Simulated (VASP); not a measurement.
Wanted: the native input for a VASP 6.6.1 run.

* Task: single point
* Functional: PBE
* Potentials or basis: VASP PAW PBE potentials, release 64 (Mg_sv, Re_sv_GW)
* Cutoff: 600 eV
* k mesh: 6 × 6 × 6
* Occupations: gaussian, width 0.1 eV
* Spin: no spin polarisation
* Dipole correction: no
* Further INCAR settings: ALGO = Normal; EDIFF = 1e-06; NBANDS = 24

The structure of Mg2Re lies in POSCAR:

```
Mg2Re
1.0
   -2.0241907071      2.0241907071      3.3198809027
    2.0241907071     -2.0241907071      3.3198809027
    2.0241907071      2.0241907071     -3.3198809027
Mg Re
2 1
Direct
    0.5930000000      0.5930000000      0.0000000000
    0.4070000000      0.4070000000      0.0000000000
    0.0000000000      0.0000000000      0.0000000000
```

The input as run:

INCAR

```
SYSTEM = Mg2Re
ALGO = Normal
EDIFF = 1E-6
ENCUT = 600
GGA = PE
GGA_COMPAT = .FALSE.
ISIF = 2
ISMEAR = 0
LASPH = .TRUE.
LCHARG = .TRUE.
LELF = .TRUE.
LREAL = .FALSE.
LVHAR = .TRUE.
LWAVE = .FALSE.
NBANDS = 24
NELM = 120
PREC = Accurate
SIGMA = 0.1
```

KPOINTS

```
k-points
0
G
  6 6 6
  0 0 0
```

Potentials or basis: VASP PAW PBE potentials, release 64 (Mg_sv, Re_sv_GW).

Run with:

```sh
$ cat potpaw_PBE.64/Mg_sv/POTCAR potpaw_PBE.64/Re_sv_GW/POTCAR > POTCAR
$ mpirun -np 1 vasp_std > vasp.out
```

It gave:

```json
{
  "Pressure": "57.9 GPa",
  "Largest force": "59.390 eV/Å",
  "Band gap on the k mesh": "zero (an odd number of electrons rules out a gap without spin polarisation)"
}
```

Caveat: the cutoff is under 1.25 times the usual one of these potentials, so pressure, stress and relaxed cells hold a basis-set (Pulay) error; atoms lie so close that the PAW spheres overlap strongly, which falsifies energies and pressures; the stress differs along the axes, from -21 to 216 GPa; spin-orbit coupling is left out, which moves the levels of the heavy elements; forces of over 1 eV/Å act on the atoms, so gaps and moduli don't describe the material at rest.

It took 22 s on 1 thread of Intel(R) Xeon(R) 6975P-C (Granite Rapids) (shared host), peak memory 0.23 GiB.

Checking the settings:

There is a fault in the input of the VASP run above. ENCUT = 600 eV leaves little margin over the default cutoff (ENMAX) of the Mg_sv potential. An incomplete basis shows most in the stress, where it acts as a false pressure (Pulay stress), and so also in a relaxed cell. The usual choice for stresses is about 1.3 times the largest ENMAX.

So the calculation was run again with this line in the INCAR, and nothing else changed:

```
ENCUT = 650
```

|  | first run | second run |
| --- | --- | --- |
| pressure (GPa) | 57.93 | 57.72 |
| largest force on an atom (eV/Å) | 59.390 | 59.376 |

With the change the pressure falls by 0.21 GPa. As far as this setting goes, the second run's values are the better ones. The other settings and the input cell are as before, and weren't tested.

Both runs used VASP 6.6.1, the later one in a build with local bug fixes that don't change this comparison. The second took 66 s on one core of an Intel Xeon Platinum 8375C, on a shared host.
